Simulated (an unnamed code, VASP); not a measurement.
# AlAs in two plane-wave programs, part 2 of 3

Wanted: the spread between two codes on one cell, functional and k mesh. The cell is taken from a series of runs on this material, whose earlier steps may have relaxed, scaled, displaced or heated it; both programs get it as it stands.

VASP 6.6.1 and the unnamed code.

So far: Starting point; the unnamed code: zone-centre phonons, LDA.

### Step 3. VASP: zone-centre phonons, LDA

Level of this step: LDA; plane waves and PAW (Al, As) (VASP).

The same cell, functional (in two slightly different forms) and mesh now go to VASP, with its own data sets.

Lines of VASP's logs that name or quote its potential files are left out.

INCAR

```
SYSTEM = AlAs
PREC = Accurate
ENCUT = 500
EDIFF = 1E-08
NELM = 120
ISMEAR = 0
SIGMA = 0.01
LREAL = .FALSE.
ALGO = Normal
GGA = CA
NBANDS = 10
LORBIT = 11
LWAVE = .FALSE.
LCHARG = .FALSE.
ISIF = 2
IBRION = 8
LEPSILON = .TRUE.
LASPH = .TRUE.
GGA_COMPAT = .FALSE.
EFERMI = MIDGAP
KPAR = 2
```

POSCAR

```
AlAs
1.0
    0.0000000000      2.8133202682      2.8133202682
    2.8133202682      0.0000000000      2.8133202682
    2.8133202682      2.8133202682      0.0000000000
Al As
1 1
Direct
    0.0000000000      0.0000000000      0.0000000000
    0.2500000000      0.2500000000      0.2500000000
```

KPOINTS

```
Automatic mesh
0
Gamma
8 8 8
0 0 0
```

The projector-augmented-wave data sets are Al and As (LDA family, release 64).

Launch:

```bash
$ mpirun -np 2 vasp_std
```

The program printed:

```text
[banner, memory and clock lines left out]
running    2 mpi-ranks, on    1 nodes
 distrk:  each k-point on    1 cores,    2 groups
 distr:  one band on    1 cores,    1 groups

 POSCAR found type information on POSCAR AlAs
 POSCAR found :  2 types and       2 ions
 LDA part: xc-table for (Slater(with rela. corr.)+CA(PZ))
 , standard interpolation
 POSCAR, INCAR and KPOINTS ok, starting setup
 FFT: planning ... GRIDC
 FFT: planning ... GRID_SOFT
 FFT: planning ... GRID
 WAVECAR not read
 entering main loop
       N       E                     dE             d eps       ncg     rms          rms(c)
DAV:   1     0.119319435035E+02    0.11932E+02   -0.29321E+03   580   0.576E+02
DAV:   2    -0.990631715105E+01   -0.21838E+02   -0.21071E+02   732   0.895E+01
DAV:   3    -0.108304636643E+02   -0.92415E+00   -0.92142E+00   776   0.185E+01
DAV:   4    -0.108362932039E+02   -0.58295E-02   -0.58291E-02   674   0.159E+00
DAV:   5    -0.108363444571E+02   -0.51253E-04   -0.51253E-04   686   0.158E-01    0.342E+00
DAV:   6    -0.105758850863E+02    0.26046E+00   -0.42568E-01   630   0.253E+00    0.193E+00
DAV:   7    -0.105173556859E+02    0.58529E-01   -0.19523E-01   698   0.181E+00    0.668E-01
DAV:   8    -0.105138174588E+02    0.35382E-02   -0.13664E-02   632   0.577E-01    0.911E-02
DAV:   9    -0.105137810093E+02    0.36450E-04   -0.73192E-04   652   0.149E-01    0.416E-02
DAV:  10    -0.105137924154E+02   -0.11406E-04   -0.35338E-05   650   0.325E-02    0.111E-02
DAV:  11    -0.105137936920E+02   -0.12766E-05   -0.25788E-06   710   0.947E-03    0.630E-03
DAV:  12    -0.105137933443E+02    0.34768E-06   -0.15581E-06   636   0.508E-03    0.130E-03
DAV:  13    -0.105137933472E+02   -0.28862E-08   -0.43151E-08   674   0.139E-03
   1 F= -.10513793E+02 E0= -.10513793E+02  d E =0.000000E+00
 Linear response reoptimize wavefunctions to high precision
DAV:   1    -0.105137933455E+02    0.16662E-08   -0.53411E-09   632   0.338E-04
DAV:   2    -0.105137933456E+02   -0.13415E-10   -0.89431E-11   340   0.702E-05
 Linear response G [H, r] |phi>, progress :
  Direction:   1
       N       E                     dE             d eps       ncg     rms
RMM:   1    -0.467831746472E+02   -0.46783E+02    0.12629E+01  1467   0.446E+01
RMM:   2    -0.366338462689E+02    0.10149E+02   -0.37272E+00   949   0.116E+01
RMM:   3    -0.366369395360E+02   -0.30933E-02   -0.47315E-02   963   0.157E+00
RMM:   4    -0.366387715451E+02   -0.18320E-02    0.10679E-03  1028   0.240E-01
RMM:   5    -0.366389902516E+02   -0.21871E-03    0.15901E-04  1013   0.407E-02
RMM:   6    -0.366390085140E+02   -0.18262E-04    0.20131E-05  1053   0.804E-03
RMM:   7    -0.366390102294E+02   -0.17154E-05    0.98296E-06  1044   0.187E-03
RMM:   8    -0.366390105932E+02   -0.36380E-06    0.23753E-05  1051   0.730E-04
RMM:   9    -0.366390103706E+02    0.22265E-06   -0.55941E-06   873   0.499E-04
RMM:  10    -0.366390104560E+02   -0.85473E-07   -0.10439E-05   707   0.461E-04
RMM:  11    -0.366390105123E+02   -0.56296E-07   -0.22083E-05   658   0.463E-04
RMM:  12    -0.366390109253E+02   -0.41302E-06   -0.80140E-06   591   0.459E-04
 Linear response G [H, r] |phi>, progress :
  Direction:   2
       N       E                     dE             d eps       ncg     rms
RMM:   1    -0.473516987969E+02   -0.47352E+02   -0.26011E+01  1458   0.432E+01
RMM:   2    -0.378999426735E+02    0.94518E+01   -0.30594E+00   949   0.109E+01
RMM:   3    -0.379137241974E+02   -0.13782E-01   -0.35837E-02   970   0.144E+00
RMM:   4    -0.379154454232E+02   -0.17212E-02    0.11863E-03  1031   0.223E-01
RMM:   5    -0.379156597574E+02   -0.21433E-03    0.15986E-04  1020   0.383E-02
RMM:   6    -0.379156778883E+02   -0.18131E-04    0.16828E-05  1052   0.758E-03
RMM:   7    -0.379156795177E+02   -0.16294E-05    0.28356E-06  1047   0.180E-03
RMM:   8    -0.379156797153E+02   -0.19758E-06    0.86051E-06  1062   0.727E-04
RMM:   9    -0.379156798304E+02   -0.11503E-06    0.11636E-05   854   0.510E-04
RMM:  10    -0.379156797878E+02    0.42543E-07    0.15552E-05   713   0.478E-04
RMM:  11    -0.379156797699E+02    0.17935E-07    0.26836E-05   651   0.479E-04
RMM:  12    -0.379156797273E+02    0.42532E-07    0.12356E-06   587   0.475E-04
 Linear response G [H, r] |phi>, progress :
  Direction:   3
       N       E                     dE             d eps       ncg     rms
RMM:   1    -0.249287227604E+02   -0.24929E+02    0.19245E+02  1379   0.418E+01
RMM:   2    -0.229696824906E+02    0.19590E+01   -0.28362E+00   942   0.978E+00
RMM:   3    -0.229722253599E+02   -0.25429E-02   -0.64312E-02   950   0.138E+00
RMM:   4    -0.229724757163E+02   -0.25036E-03   -0.11503E-03  1014   0.218E-01
RMM:   5    -0.229724918218E+02   -0.16105E-04   -0.38343E-05  1024   0.373E-02
RMM:   6    -0.229724922266E+02   -0.40481E-06    0.12186E-06  1040   0.775E-03
RMM:   7    -0.229724922572E+02   -0.30622E-07    0.25045E-06  1040   0.188E-03
RMM:   8    -0.229724922583E+02   -0.10839E-08    0.65055E-07   993   0.778E-04
RMM:   9    -0.229724921664E+02    0.91882E-07    0.11708E-06   872   0.540E-04
RMM:  10    -0.229724921694E+02   -0.30181E-08    0.32025E-06   733   0.498E-04
RMM:  11    -0.229724923709E+02   -0.20151E-06    0.11912E-06   621   0.490E-04
RMM:  12    -0.229724923772E+02   -0.62678E-08   -0.84650E-06   538   0.488E-04
RMM:  13    -0.229724923801E+02   -0.28679E-08   -0.67861E-07   485   0.488E-04
[...]
dielectric tensor                  component  3 :     1.355    -1.535     5.917
 Linear response to external field, progress :
  Direction:   1
       N       E                     dE             d eps       ncg     rms          rms(c)
RMM:   1    -0.116338709293E+01   -0.11634E+01   -0.51036E+00  4289   0.319E+00
RMM:   2    -0.119518046928E+01   -0.31793E-01   -0.13932E-02  3106   0.587E-01    0.148E+00
RMM:   3    -0.114140119219E+01    0.53779E-01   -0.35365E-02  3092   0.823E-01    0.816E-01
RMM:   4    -0.117241829596E+01   -0.31017E-01   -0.35368E-02  3096   0.863E-01    0.144E-01
RMM:   5    -0.118457413400E+01   -0.12156E-01   -0.10296E-03  3163   0.192E-01    0.189E-02
RMM:   6    -0.118512774446E+01   -0.55361E-03   -0.26011E-05  3238   0.304E-02    0.110E-02
RMM:   7    -0.118549143700E+01   -0.36369E-03   -0.18334E-06  3223   0.847E-03    0.817E-04
RMM:   8    -0.118549109868E+01    0.33832E-06   -0.12134E-08  3370   0.103E-03    0.406E-04
RMM:   9    -0.118549280524E+01   -0.17066E-05   -0.51865E-08  3298   0.327E-04    0.354E-05
RMM:  10    -0.118549361112E+01   -0.80588E-06   -0.16839E-07  2760   0.711E-05    0.121E-05
RMM:  11    -0.118549322882E+01    0.38230E-06   -0.16193E-07  1990   0.559E-05    0.258E-06
 change of polarisation eV/A/(eV/A) component  1 :     2.207     0.738     0.372
 dielectric tensor                  component  1 :     9.968     2.998     1.511
 Linear response to external field, progress :
  Direction:   2
       N       E                     dE             d eps       ncg     rms          rms(c)
RMM:   1    -0.116434241045E+01   -0.11643E+01   -0.51132E+00  4289   0.319E+00
RMM:   2    -0.119517462018E+01   -0.30832E-01   -0.13965E-02  3106   0.587E-01    0.148E+00
RMM:   3    -0.114139814777E+01    0.53776E-01   -0.35433E-02  3090   0.823E-01    0.816E-01
RMM:   4    -0.117241305700E+01   -0.31015E-01   -0.35401E-02  3096   0.863E-01    0.144E-01
RMM:   5    -0.118457656258E+01   -0.12164E-01   -0.10293E-03  3163   0.192E-01    0.189E-02
RMM:   6    -0.118512664601E+01   -0.55008E-03   -0.25827E-05  3236   0.303E-02    0.110E-02
RMM:   7    -0.118549132495E+01   -0.36468E-03   -0.18389E-06  3217   0.846E-03    0.819E-04
RMM:   8    -0.118549101256E+01    0.31239E-06    0.80315E-09  3380   0.103E-03    0.405E-04
RMM:   9    -0.118549266911E+01   -0.16566E-05    0.30510E-08  3293   0.328E-04    0.356E-05
RMM:  10    -0.118549348832E+01   -0.81921E-06    0.12275E-07  2751   0.715E-05    0.121E-05
RMM:  11    -0.118549310170E+01    0.38663E-06    0.12512E-07  2005   0.555E-05    0.259E-06
 change of polarisation eV/A/(eV/A) component  2 :     0.711     2.207     0.358
 dielectric tensor                  component  2 :     2.889     9.968     1.455
 Linear response to external field, progress :
  Direction:   3
       N       E                     dE             d eps       ncg     rms          rms(c)
RMM:   1    -0.116473957036E+01   -0.11647E+01   -0.51172E+00  4285   0.319E+00
RMM:   2    -0.119517128995E+01   -0.30432E-01   -0.14038E-02  3105   0.588E-01    0.148E+00
RMM:   3    -0.114139789142E+01    0.53773E-01   -0.35443E-02  3090   0.823E-01    0.816E-01
RMM:   4    -0.117241244070E+01   -0.31015E-01   -0.35405E-02  3096   0.863E-01    0.144E-01
RMM:   5    -0.118457677502E+01   -0.12164E-01   -0.10290E-03  3163   0.192E-01    0.189E-02
RMM:   6    -0.118512653615E+01   -0.54976E-03   -0.25796E-05  3236   0.303E-02    0.110E-02
RMM:   7    -0.118549130091E+01   -0.36476E-03   -0.18287E-06  3227   0.846E-03    0.819E-04
RMM:   8    -0.118549098913E+01    0.31178E-06    0.61097E-09  3370   0.103E-03    0.405E-04
RMM:   9    -0.118549264621E+01   -0.16571E-05    0.39656E-08  3316   0.328E-04    0.356E-05
RMM:  10    -0.118549346741E+01   -0.82121E-06   -0.27531E-08  2754   0.712E-05    0.121E-05
RMM:  11    -0.118549308066E+01    0.38675E-06   -0.63136E-08  1990   0.550E-05    0.260E-06
 change of polarisation eV/A/(eV/A) component  3 :     0.567     0.543     2.207
 dielectric tensor                  component  3 :     2.302     2.207     9.968
 Linear response DOF=           2
 Linear response progress:
  Degree of freedom:   1/  2
       N       E                     dE             d eps       ncg     rms          rms(c)
RMM:   1    -0.699816048935E-02   -0.69982E-02    0.11725E-03  4402   0.540E-01
RMM:   2    -0.592110266331E-02    0.10771E-02   -0.34789E-04  2963   0.131E-01    0.496E-02
RMM:   3    -0.587524510770E-02    0.45858E-04   -0.27411E-05  3144   0.244E-02    0.301E-02
RMM:   4    -0.584241983365E-02    0.32825E-04   -0.34788E-06  3081   0.205E-02    0.224E-03
RMM:   5    -0.583548224081E-02    0.69376E-05   -0.10033E-08  3225   0.294E-03    0.663E-04
RMM:   6    -0.583280330154E-02    0.26789E-05    0.31285E-07  3248   0.832E-04    0.225E-04
RMM:   7    -0.583238055897E-02    0.42274E-06    0.44165E-07  3251   0.223E-04    0.419E-05
RMM:   8    -0.583239287602E-02   -0.12317E-07    0.27759E-08  3306   0.431E-05    0.169E-05
RMM:   9    -0.583240025615E-02   -0.73801E-08    0.20670E-08  3368   0.215E-05    0.248E-06
 first order change of Fermi-energy  -0.92836E+00
 force on displaced ion       1 direction 1 :  -9.530   0.000   0.000
 Born effective charge ion    1 direction 1 :   2.106   0.000   0.000
 Linear response progress:
  Degree of freedom:   2/  2
       N       E                     dE             d eps       ncg     rms          rms(c)
RMM:   1    -0.459449213674E-01   -0.45945E-01    0.85763E-02  4268   0.118E+00
RMM:   2    -0.461169914421E-01   -0.17207E-03   -0.70780E-04  3019   0.198E-01    0.885E-02
RMM:   3    -0.462788929315E-01   -0.16190E-03   -0.33435E-05  3133   0.442E-02    0.499E-02
RMM:   4    -0.466535627041E-01   -0.37467E-03   -0.29486E-05  3071   0.391E-02    0.643E-03
RMM:   5    -0.466503055338E-01    0.32572E-05    0.43699E-06  3207   0.776E-03    0.221E-03
RMM:   6    -0.466459001302E-01    0.44054E-05    0.21867E-07  3311   0.112E-03    0.130E-03
RMM:   7    -0.466428471912E-01    0.30529E-05    0.13659E-07  3285   0.373E-04    0.187E-04
RMM:   8    -0.466427193140E-01    0.12788E-06    0.56163E-08  3368   0.966E-05    0.181E-05
RMM:   9    -0.466427599505E-01   -0.40636E-07   -0.15882E-08  3393   0.400E-05    0.311E-06
RMM:  10    -0.466427685249E-01   -0.85744E-08   -0.11607E-09  3481   0.276E-05    0.221E-06
 first order change of Fermi-energy   0.92867E+00
 force on displaced ion       2 direction 1 :  -9.536  -0.000  -0.000
 Born effective charge ion    2 direction 1 :  -2.200   0.000   0.000
 Born effective charges drift removed
 Linear response finished
```

### Rerun: too coarse a k mesh for the dielectric tensor

The dielectric tensor of VASP's phonon run in step 3 comes from a 8×8×8 mesh. It converges far more slowly with the k mesh than the energy does, because the transitions with the least energy weigh most and often lie in a small part of the zone. VASP doesn't warn of that, so only denser meshes can show it.

The rerun has a denser mesh (without the modes, to save time). Changes to INCAR:

```diff
-IBRION = 8
-KPAR = 2
+KPAR = 4
```

KPOINTS:

```
Automatic mesh
0
Gamma
16 16 16
0 0 0
```

KPAR shares the k points among the ranks. The runs side by side:

| run | k mesh | ε∞ xx |
| --- | --- | --- |
| first run | 8×8×8 | 9.968 |
| the same again | 8×8×8 | 9.968 |
| test | 12×12×12 | 9.479 |
| rerun | 16×16×16 | 9.431 |

The last two rows agree within 0.048 in ε∞, so these results are converged in this setting to about that. The first run was on 2 MPI ranks of Intel Xeon 6975P-C (Granite Rapids), shared host. The new runs used another build of VASP 6.6.1, on 4 MPI ranks of AMD EPYC (Zen 3) in a virtual machine, shared host.

ε∞ xx goes from 9.968 to 9.431 (-5.4 %). These values supersede the first ones. Other numbers and conclusions above still rest on the first settings, and may be off too.

[end of part 2 of 3]

[Lines on the potential files, build, host, timing and source positions are cut from VASP's logs without a mark.]

[Logs are printed without paths, hosts, clocks, repeated set-up lines and the standing remarks that a program may print on its own settings, such as how far it seeks lower states.]

[Hosts, paths, dates, database ids (printed as entryN), source tags and the programs' standing remarks are cut or masked in the printed files.]

[VASP runs that did not converge can be left out without a line of their own.]
